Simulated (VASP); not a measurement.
# YTiO3: structure and properties in VASP, part 2 of 7

Aim: relax YTiO3 with r2SCAN, compute its properties on that cell and hold them against experiment. The start is a cell from a database of measured crystal structures.

VASP 6.6.1, plane waves and PAW; the level of theory is named at each step.

Still holding for the runs below: This run has no spin polarisation, although Ti can carry a moment.

So far: The starting structure; Full relaxation (r2SCAN).

### 2. Full relaxation (r2SCAN) (continued)

Level of this step: r2SCAN, no spin polarisation; plane waves and PAW (Y_sv, Ti_sv, O) (VASP).

Relaxation path:

| step | energy less that of the first step (eV) | largest force (eV/Å) | pressure (GPa) | volume (Å³) |
| --- | --- | --- | --- | --- |
| 1 | 0.0000 | 0.4649 | -1.48 | 230.95 |
| 2 | -0.0896 | 0.2494 | 1.46 | 227.40 |
| 3 | -0.0912 | 0.2394 | 1.95 | 226.86 |
| 4 | -0.1237 | 0.1370 | -0.70 | 229.62 |
| 5 | -0.1255 | 0.1378 | -0.23 | 229.11 |
| 6 | -0.1342 | 0.0827 | -0.12 | 228.94 |
| 7 | -0.1357 | 0.0535 | -0.03 | 228.82 |
| 8 | -0.1373 | 0.0119 | 0.10 | 228.69 |
| 9 | -0.1375 | 0.0226 | 0.17 | 228.63 |
| 10 | -0.1377 | 0.0264 | -0.23 | 229.07 |
| 11 | -0.1378 | 0.0254 | -0.09 | 228.93 |
| 12 | -0.1380 | 0.0127 | -0.04 | 228.87 |
| 13 | -0.1381 | 0.0079 | -0.01 | 228.84 |

| conventional cell, symmetrised | before | after | change |
| --- | --- | --- | --- |
| a (Å) | 5.689 | 5.656 | -0.6 % |
| b (Å) | 7.609 | 7.628 | +0.2 % |
| c (Å) | 5.335 | 5.304 | -0.6 % |
| volume (Å³/atom) | 11.55 | 11.44 | -0.9 % |

The atoms that moved most (Å, as changes of fractional coordinates times the final cell):

```
atom      dx      dy      dz  length
 O10  -0.028   0.000  -0.052   0.059
 O12  -0.028   0.000   0.052   0.059
 O11   0.028   0.000   0.052   0.059
  O9   0.028   0.000  -0.052   0.059
 O20  -0.043   0.009  -0.003   0.044
 O13  -0.043  -0.009  -0.003   0.044
 O19   0.043  -0.009  -0.003   0.044
 O14   0.043   0.009  -0.003   0.044
```

Final coordinates:

```xyz
20
Lattice="5.6561 0.0000 0.0000 0.0000 7.6277 0.0000 0.0000 0.0000 5.3043" Properties=species:S:1:pos:R:3 pbc="T T T"
Y     0.4165    1.9069    5.2004
Y     2.4115    5.7208    2.5483
Y     3.2446    1.9069    2.7560
Y     5.2395    5.7208    0.1039
Ti    2.8280    0.0000    0.0000
Ti    0.0000    0.0000    2.6521
Ti    0.0000    3.8138    2.6521
Ti    2.8280    3.8138    0.0000
O     2.6155    1.9069    0.5896
O     0.2125    5.7208    3.2418
O     5.4435    1.9069    2.0625
O     3.0406    5.7208    4.7147
O     1.7072    0.4349    3.6586
O     1.1208    7.1928    1.0065
O     4.5353    3.3789    4.2978
O     3.9489    4.2487    1.6457
O     3.9489    7.1928    1.6457
O     4.5353    0.4349    4.2978
O     1.1208    4.2487    1.0065
O     1.7072    3.3789    3.6586
```

This step gave:

```yaml
electrons: 164
bands: 102
irreducible_k_points: 27
symmetry_operations: 8
free_energy_toten: -274.8703 eV
energy_at_zero_smearing: -274.8611 eV
fermi_energy: 8.174 eV
pressure: -0.007456 GPa
metallic: yes
scf_cycles_over_all_ionic_steps: 114
```

It ends with a largest force of 0.008 eV/Å and a pressure of -0.01 GPa. The volume lies -0.9 % from that of the database's start, which holds the thermal and zero-point expansion of its experiment.

### 3. Single point with fields (r2SCAN)

A single point on the relaxed cell gives a clean self-consistent state, with density, ELF and potential written out.

Input file INCAR:

```
SYSTEM = YTiO3
PREC = Accurate
ENCUT = 520
EDIFF = 1E-06
NELM = 100
ISMEAR = 0
SIGMA = 0.05
LREAL = .FALSE.
ALGO = Normal
METAGGA = R2SCAN
LASPH = .TRUE.
NBANDS = 102
LORBIT = 11
LWAVE = .FALSE.
LCHARG = .TRUE.
ISIF = 2
LELF = .TRUE.
LVHAR = .TRUE.
```

Input file POSCAR:

```
YTiO3
1.0
    5.6560818212      0.0000000000      0.0000000000
    0.0000000000      7.6276698289      0.0000000000
    0.0000000000      0.0000000000      5.3042975523
Y Ti O
4 4 12
Direct
    0.0736439628      0.2500000000      0.9804170604
    0.4263560372      0.7500000000      0.4804170604
    0.5736439628      0.2500000000      0.5195829396
    0.9263560372      0.7500000000      0.0195829396
    0.5000000000      0.0000000000      0.0000000000
    0.0000000000      0.0000000000      0.5000000000
    0.0000000000      0.5000000000      0.5000000000
    0.5000000000      0.5000000000      0.0000000000
    0.4624228370      0.2500000000      0.1111605575
    0.0375771630      0.7500000000      0.6111605575
    0.9624228370      0.2500000000      0.3888394425
    0.5375771630      0.7500000000      0.8888394425
    0.3018399079      0.0570166508      0.6897444605
    0.1981600921      0.9429833492      0.1897444605
    0.8018399079      0.4429833492      0.8102555395
    0.6981600921      0.5570166508      0.3102555395
    0.6981600921      0.9429833492      0.3102555395
    0.8018399079      0.0570166508      0.8102555395
    0.1981600921      0.5570166508      0.1897444605
    0.3018399079      0.4429833492      0.6897444605
```

Input file KPOINTS:

```
Automatic mesh
0
Gamma
5 4 5
0 0 0
```

The projector-augmented-wave data sets are Y_sv, Ti_sv and O (PBE family, release 64).

Started as:

```console
$ mpirun -np 8 vasp_std
```

What it wrote:

```text
[banner, memory and clock lines left out]
running    8 mpi-ranks, on    1 nodes
 distrk:  each k-point on    8 cores,    1 groups
 distr:  one band on    1 cores,    8 groups

 POSCAR found type information on POSCAR Y TiO
 POSCAR found :  3 types and      20 ions
 [... a notice as in an earlier step ...]

 [... a notice as in an earlier step ...]

 [... a notice as in an earlier step ...]

 LDA part: xc-table for (None), standard interpolation
|                                                                             |
|           W    W    AA    RRRRR   N    N  II  N    N   GGGG   !!!           |
|           W    W   A  A   R    R  NN   N  II  NN   N  G    G  !!!           |
|           W    W  A    A  R    R  N N  N  II  N N  N  G       !!!           |
|           W WW W  AAAAAA  RRRRR   N  N N  II  N  N N  G  GGG   !            |
|           WW  WW  A    A  R   R   N   NN  II  N   NN  G    G                |
|           W    W  A    A  R    R  N    N  II  N    N   GGGG   !!!           |
|                                                                             |
|     The number of bands has been changed from the values supplied in [...]  |
|     The orbitals not found in the WAVECAR file will be initialized with     |
|     random numbers, which is usually adequate. For correlated               |
|     calculations, however, you should redo the groundstate calculation.     |
|     I found NBANDS = 102. Now, NBANDS = 104.                                |
|                                                                             |

 POSCAR, INCAR and KPOINTS ok, starting setup
 FFT: planning ... GRIDC
 FFT: planning ... GRID_SOFT
 FFT: planning ... GRID
 WAVECAR not read
 entering main loop
       N       E                     dE             d eps       ncg     rms          rms(c)
DAV:   1     0.206276251245E+04    0.20628E+04   -0.82679E+04  5680   0.181E+03
DAV:   2     0.403449019195E+02   -0.20224E+04   -0.19032E+04  5720   0.550E+02
DAV:   3    -0.326993469295E+03   -0.36734E+03   -0.35890E+03  6648   0.215E+02
DAV:   4    -0.359339590257E+03   -0.32346E+02   -0.31992E+02  8832   0.619E+01
DAV:   5    -0.361539102051E+03   -0.21995E+01   -0.21556E+01  9152   0.129E+01    0.710E+01
DAV:   6    -0.272641857444E+03    0.88897E+02   -0.17347E+02  8016   0.688E+01    0.474E+01
DAV:   7    -0.274537893998E+03   -0.18960E+01   -0.34761E+01  7520   0.218E+01    0.375E+01
DAV:   8    -0.274839975731E+03   -0.30208E+00   -0.37210E+00  7968   0.768E+00    0.346E+00
DAV:   9    -0.274865225008E+03   -0.25249E-01   -0.35589E-01  8096   0.184E+00    0.167E+00
DAV:  10    -0.274866441968E+03   -0.12170E-02   -0.48154E-02  8256   0.999E-01    0.575E-01
DAV:  11    -0.274866994780E+03   -0.55281E-03   -0.16980E-02  6912   0.430E-01    0.220E-01
DAV:  12    -0.274866972841E+03    0.21939E-04   -0.23914E-03  7840   0.215E-01    0.883E-02
DAV:  13    -0.274867032423E+03   -0.59582E-04   -0.27712E-04  8328   0.655E-02    0.300E-02
DAV:  14    -0.274867042376E+03   -0.99529E-05   -0.31096E-05  7936   0.182E-02    0.214E-02
DAV:  15    -0.274867047252E+03   -0.48758E-05   -0.93451E-06  6288   0.124E-02    0.999E-03
DAV:  16    -0.274867046663E+03    0.58925E-06   -0.27990E-06  5120   0.643E-03
   1 F= -.27486705E+03 E0= -.27485790E+03  d E =-.182893E-01
```

Run time: 3.1 min. Hardware: 8 MPI ranks of Intel Xeon 6975P-C (Granite Rapids), shared host; peak memory 2.1 GiB.

Parts of OUTCAR (step 3):

```text
  LATTYP: Found a simple orthorhombic cell.
 ALAT       =     5.3042975523
 B/A-ratio  =     1.0663206137
 C/A-ratio  =     1.4380169577

 Found     27 irreducible k-points:

   k-points           NKPTS =     27   k-points in BZ     NKDIM =     27   number of bands    NBANDS=    104

   ENCUT  =  520.0 eV  38.22 Ry    6.18 a.u.  10.52 14.18  9.86*2*pi/ulx,y,z

   NELECT =     164.0000    total number of electrons

 E-fermi :   8.1742

 k-point     1 :       0.0000    0.0000    0.0000
  band No.  band energies     occupation
    ...
     80       3.6456      2.00000
     81       7.5574      2.00000
     82       7.7261      2.00000
     83       7.7430      2.00000
     84       8.1233      1.84992
     85       8.3434      0.00000
     86       8.7236      0.00000
     87       8.8967      0.00000
     88       9.0293      0.00000
     89       9.0580      0.00000
    ...

 k-point     2 :       0.2000    0.0000    0.0000
  band No.  band energies     occupation
    ...
     79       3.3976      2.00000
     80       3.5683      2.00000
     81       7.7193      2.00000
     82       7.8797      2.00000
     83       7.9616      2.00000
     84       8.2595      0.01579
     85       8.4131      0.00000
     86       8.6532      0.00000
     87       8.9107      0.00000
     88       8.9613      0.00000
    ...

  Total        0.0341033     -0.1241063      0.0440516      0.0000000      0.0000000      0.0000000
  in kB        0.2387651     -0.8688983      0.3084160      0.0000000      0.0000000      0.0000000
  external PRESSURE =      -0.1072391 kB  Pullay stress =       0.0000000 kB

  energy-cutoff  :      520.00
  volume of cell :      228.84
      direct lattice vectors                 reciprocal lattice vectors
     5.656081821  0.000000000  0.000000000     0.176800837  0.000000000  0.000000000
     0.000000000  7.627669829  0.000000000     0.000000000  0.131101637  0.000000000
     0.000000000  0.000000000  5.304297552     0.000000000  0.000000000  0.188526377

 POSITION                                       TOTAL-FORCE (eV/Angst)
 -----------------------------------------------------------------------------------
      0.41654      1.90692      5.20042        -0.003869      0.000000      0.006594
      2.41150      5.72075      2.54828         0.003869      0.000000      0.006594
      3.24458      1.90692      2.75602        -0.003869      0.000000     -0.006594
      5.23955      5.72075      0.10387         0.003869      0.000000     -0.006594
      2.82804      0.00000      0.00000        -0.000000      0.000000     -0.000000
      0.00000      0.00000      2.65215        -0.000000      0.000000     -0.000000
      0.00000      3.81383      2.65215        -0.000000      0.000000     -0.000000
      2.82804      3.81383      0.00000        -0.000000      0.000000     -0.000000
      2.61550      1.90692      0.58963        -0.000691      0.000000     -0.002344
      0.21254      5.72075      3.24178         0.000691      0.000000     -0.002344
      5.44354      1.90692      2.06252        -0.000691      0.000000      0.002344
      3.04058      5.72075      4.71467         0.000691      0.000000      0.002344
      1.70723      0.43490      3.65861         0.001507      0.001165      0.000042
      1.12081      7.19277      1.00646        -0.001507     -0.001165      0.000042
      4.53527      3.37893      4.29784         0.001507     -0.001165     -0.000042
      3.94885      4.24874      1.64569        -0.001507      0.001165     -0.000042
      3.94885      7.19277      1.64569        -0.001507     -0.001165     -0.000042
      4.53527      0.43490      4.29784         0.001507      0.001165     -0.000042
      1.12081      4.24874      1.00646        -0.001507      0.001165      0.000042
      1.70723      3.37893      3.65861         0.001507     -0.001165      0.000042
 -----------------------------------------------------------------------------------
    total drift:                               -0.000000      0.000000      0.000000

  FREE ENERGIE OF THE ION-ELECTRON SYSTEM (eV)
  ---------------------------------------------------
  free  energy   TOTEN  =      -274.8670466626 eV

  energy  without entropy=     -274.8487573806  energy(sigma->0) =     -274.85790202

 total charge
# of ion       s       p       d       f       tot
--------------------------------------------------
    1        2.152   6.418   0.927   0.132   9.629
    2        2.152   6.418   0.927   0.132   9.629
    3        2.152   6.418   0.927   0.132   9.629
    4        2.152   6.418   0.927   0.132   9.629
    5        2.184   6.229   1.857   0.000  10.270
    6        2.184   6.229   1.857   0.000  10.270
    7        2.184   6.229   1.857   0.000  10.270
    8        2.184   6.229   1.857   0.000  10.270
    9        1.566   3.551   0.000   0.000   5.118
   10        1.566   3.551   0.000   0.000   5.118
   11        1.566   3.551   0.000   0.000   5.118
   12        1.566   3.551   0.000   0.000   5.118
   13        1.562   3.525   0.000   0.000   5.086
   14        1.562   3.525   0.000   0.000   5.086
   15        1.562   3.525   0.000   0.000   5.086
   16        1.562   3.525   0.000   0.000   5.086
   17        1.562   3.525   0.000   0.000   5.086
   18        1.562   3.525   0.000   0.000   5.086
   19        1.562   3.525   0.000   0.000   5.086
   20        1.562   3.525   0.000   0.000   5.086
--------------------------------------------------
tot         36.101  92.992  11.137   0.526 140.756

[... 4 parts as in an earlier step ...]

[... 6 further parts left out ...]
```

Numbers from this step:

| Property | Result |
| --- | --- |
| SCF cycles | 16 |
| bands | 104 |
| free energy (TOTEN) | -274.8670 eV |
| energy at zero smearing | -274.8579 eV |
| pressure | -0.01072 GPa |

Valence electrons inside each PAW sphere by angular momentum. Sphere charges, by row:

| atom | s (e) | p (e) | d (e) | f (e) | tot (e) |
| --- | --- | --- | --- | --- | --- |
| Y1 | 2.152 | 6.418 | 0.927 | 0.132 | 9.629 |
| Y2 | 2.152 | 6.418 | 0.927 | 0.132 | 9.629 |
| Y3 | 2.152 | 6.418 | 0.927 | 0.132 | 9.629 |
| Y4 | 2.152 | 6.418 | 0.927 | 0.132 | 9.629 |
| Ti5 | 2.184 | 6.229 | 1.857 | 0 | 10.27 |
| Ti6 | 2.184 | 6.229 | 1.857 | 0 | 10.27 |
| Ti7 | 2.184 | 6.229 | 1.857 | 0 | 10.27 |
| Ti8 | 2.184 | 6.229 | 1.857 | 0 | 10.27 |
| O9 | 1.566 | 3.551 | 0 | 0 | 5.118 |
| O10 | 1.566 | 3.551 | 0 | 0 | 5.118 |
| O11 | 1.566 | 3.551 | 0 | 0 | 5.118 |
| O12 | 1.566 | 3.551 | 0 | 0 | 5.118 |
| O13 | 1.562 | 3.525 | 0 | 0 | 5.086 |
| O14 | 1.562 | 3.525 | 0 | 0 | 5.086 |
| O15 | 1.562 | 3.525 | 0 | 0 | 5.086 |
| O16 | 1.562 | 3.525 | 0 | 0 | 5.086 |
| O17 | 1.562 | 3.525 | 0 | 0 | 5.086 |
| O18 | 1.562 | 3.525 | 0 | 0 | 5.086 |
| O19 | 1.562 | 3.525 | 0 | 0 | 5.086 |
| O20 | 1.562 | 3.525 | 0 | 0 | 5.086 |

Valence density in the ac plane at fractional y = 0.250, with atoms of Y and O within 0.2 Å of it. It is the smooth field of the valence electrons, not physical close to the nuclei.

Values in e/Å³, 15 rows by 16 columns, each cell a mean:
```
3.7 4.4 3.4 1.6 0.4 0.2 0.4 0.6 0.5 0.2 0.1 0.1 0.1 0.1 0.4 1.7
2.3 2.8 2.1 0.9 0.2 0.1 0.1 0.2 0.1 0.1 0.1 0.1 0.1 0.1 0.3 1.0
0.8 1.0 0.7 0.3 0.1 0.1 0.1 0.1 0.1 0.1 0.1 0.1 0.1 0.1 0.1 0.3
0.2 0.2 0.2 0.1 0.1 0.1 0.1 0.1 0.2 0.2 0.2 0.1 0.1 0.1 0.1 0.1
0.1 0.1 0.1 0.1 0.1 0.1 0.1 0.3 0.8 1.0 0.8 0.3 0.1 0.1 0.1 0.1
0.1 0.1 0.1 0.1 0.1 0.1 0.3 1.1 2.4 3.0 2.3 0.9 0.2 0.1 0.1 0.2
0.6 0.3 0.1 0.1 0.1 0.1 0.5 1.8 3.6 4.4 3.5 1.6 0.4 0.3 0.5 0.7
2.2 0.8 0.2 0.1 0.0 0.1 0.4 1.8 3.5 4.3 3.4 1.5 0.5 0.6 1.7 3.1
5.0 1.5 0.3 0.1 0.0 0.1 0.2 1.0 2.1 2.7 2.0 0.9 0.4 1.0 3.6 6.7
4.6 1.4 0.3 0.1 0.0 0.1 0.2 0.4 0.7 0.9 0.6 0.3 0.3 0.9 3.3 6.4
1.6 0.6 0.2 0.1 0.1 0.2 0.4 0.6 0.6 0.4 0.2 0.1 0.1 0.4 1.2 2.2
0.6 0.4 0.2 0.1 0.1 0.4 1.4 2.5 1.9 0.7 0.2 0.1 0.1 0.2 0.4 0.6
0.8 1.0 0.7 0.3 0.3 0.9 3.5 6.2 4.7 1.5 0.3 0.1 0.0 0.1 0.2 0.4
2.2 2.7 2.1 0.9 0.4 0.9 3.7 6.6 5.0 1.5 0.3 0.1 0.0 0.1 0.2 1.0
3.7 4.3 3.4 1.6 0.5 0.6 1.6 2.8 2.1 0.8 0.2 0.1 0.0 0.1 0.4 1.7
```
Columns run along a (5.7 Å), rows up along c (5.3 Å). Atoms in or near the plane, at fractional coordinates: Y at (0.07, 0.98), Y at (0.57, 0.52), O at (0.46, 0.11), O at (0.96, 0.39).

ELF in the ac plane at fractional y = 0.250, with atoms of Y and O within 0.2 Å of it. It is the smooth field of the valence electrons, not physical close to the nuclei.

Ten even steps from '0' (0.02) to '9' (0.82), each cell a mean:
```
8787226875100038
8886101221000016
6762000000000002
1110000011100000
0000000267620000
3100001688861013
8510003887872268
9840004887872599
8961002678852896
8961000134412896
9730046642002799
4200289998400465
4542299789610012
8885289689610026
8787259999400048
```
Columns run along a (5.7 Å), rows up along c (5.3 Å). Atoms in or near the plane, at fractional coordinates: Y at (0.07, 0.98), Y at (0.57, 0.52), O at (0.46, 0.11), O at (0.96, 0.39).

Electrostatic potential energy in the ac plane at fractional y = 0.250, with atoms of Y and O within 0.2 Å of it. With pseudopotentials it is smooth inside the atoms' cores, unlike the true potential.

Ten even steps from '0' (-50 eV) to '9' (1 eV), each cell a mean:
```
4446799999999976
5556899999999986
6677899999999987
8889999888899998
9999998766678999
9999997655568999
9999997644467999
5999987654567863
0799997655568820
0799998776789820
6999999888899985
8889997468999998
7677982017999987
5556882007999986
4456786359999876
```
Columns run along a (5.7 Å; values clipped at the 3rd and 97th percentile), rows up along c (5.3 Å). Atoms in or near the plane, at fractional coordinates: Y at (0.07, 0.98), Y at (0.57, 0.52), O at (0.46, 0.11), O at (0.96, 0.39).

In this run the pressure is -0.01 GPa, small enough to go on.

### Correction: an open shell run without spin

The ground-state single point in step 3, like the other runs here, doesn't set ISPIN = 2, so both spins are forced to be alike. But each Ti is trivalent here and keeps one d electron. Without moments those electrons fill bands in part here, and the cell comes out metallic. VASP doesn't warn of that.

Below, "first run" is the ground-state single point in step 3. The reruns are single points on the same cell, with spin, from two arrangements of starting moments. Changes from the first run's INCAR to the last run's:

```diff
-NELM = 100
+NELM = 400
-NBANDS = 102
+NBANDS = 112
-LELF = .TRUE.
+ISPIN = 2
+LMAXMIX = 4
+MAGMOM = 0 0 0 0 1 1 1 1 0 0 0 0 0 0 0 0 0 0 0 0
```

Started by `mpirun -np 8 vasp_std`, the last run ends with:

```text
DAV:  16    -0.275593051210E+03    0.19877E-05   -0.14206E-05 16680   0.150E-02    0.171E-02
DAV:  17    -0.275593055196E+03   -0.39855E-05   -0.10031E-05 14536   0.160E-02    0.746E-03
DAV:  18    -0.275593055729E+03   -0.53338E-06   -0.41872E-06 11384   0.873E-03
   1 F= -.27559306E+03 E0= -.27559189E+03  d E =-.233648E-02  mag=     4.0000
```

The runs side by side:

| run | ISPIN | energy less the first run's (meV/Ti) | largest moment on Ti (μB) | gap (eV) | wall time |
| --- | --- | --- | --- | --- | --- |
| first run | 1 | 0 | 0.00 | none | 3.1 min on 8 ranks |
| the same again | 1 | 0 | 0.00 | none | 4.3 min on 8 ranks |
| antiparallel start | 2 | -134 | 0.64 | 0.27 | 25 min on 8 ranks |
| parallel start | 2 | -183 | 0.82 | none | 14 min on 8 ranks |

The first run was on 8 MPI ranks of Intel Xeon 6975P-C (Granite Rapids), shared host. The later ones used another build of VASP 6.6.1, on AMD EPYC (Zen 3 and Zen 4) in virtual machines on shared hosts, so their times compare only roughly.

With moments the cell lies 183 meV lower for each Ti, so the first run's state isn't the ground state at this level. The lowest state still has no gap, as is common for a semilocal functional, which spreads d electrons too much. So both starts were also run with a picked Hubbard U of 3 eV on Ti 3d (38 min on 8 ranks, 2 runs). The parallel start then ends lowest, with 0.87 μB on Ti and a gap of 1.77 eV. So the metal above is a result of this level without spin or U, and no sure property of the material. Only these two arrangements were tried, and the structure wasn't relaxed with spin. All other results above describe the state without moments.

(Continued in part 3 of 7.)

[Lines on the potential files, build, host, timing and source positions are cut from VASP's logs without a mark.]

[Logs are printed without paths, hosts, clocks, repeated set-up lines and the standing remarks that a program may print on its own settings, such as how far it seeks lower states.]

[Hosts, paths, dates, database ids (printed as entryN), source tags and the programs' standing remarks are cut or masked in the printed files.]

[In band tables of VASP the shares of atoms and orbitals are scaled to a sum of 1 inside the atoms' spheres.]
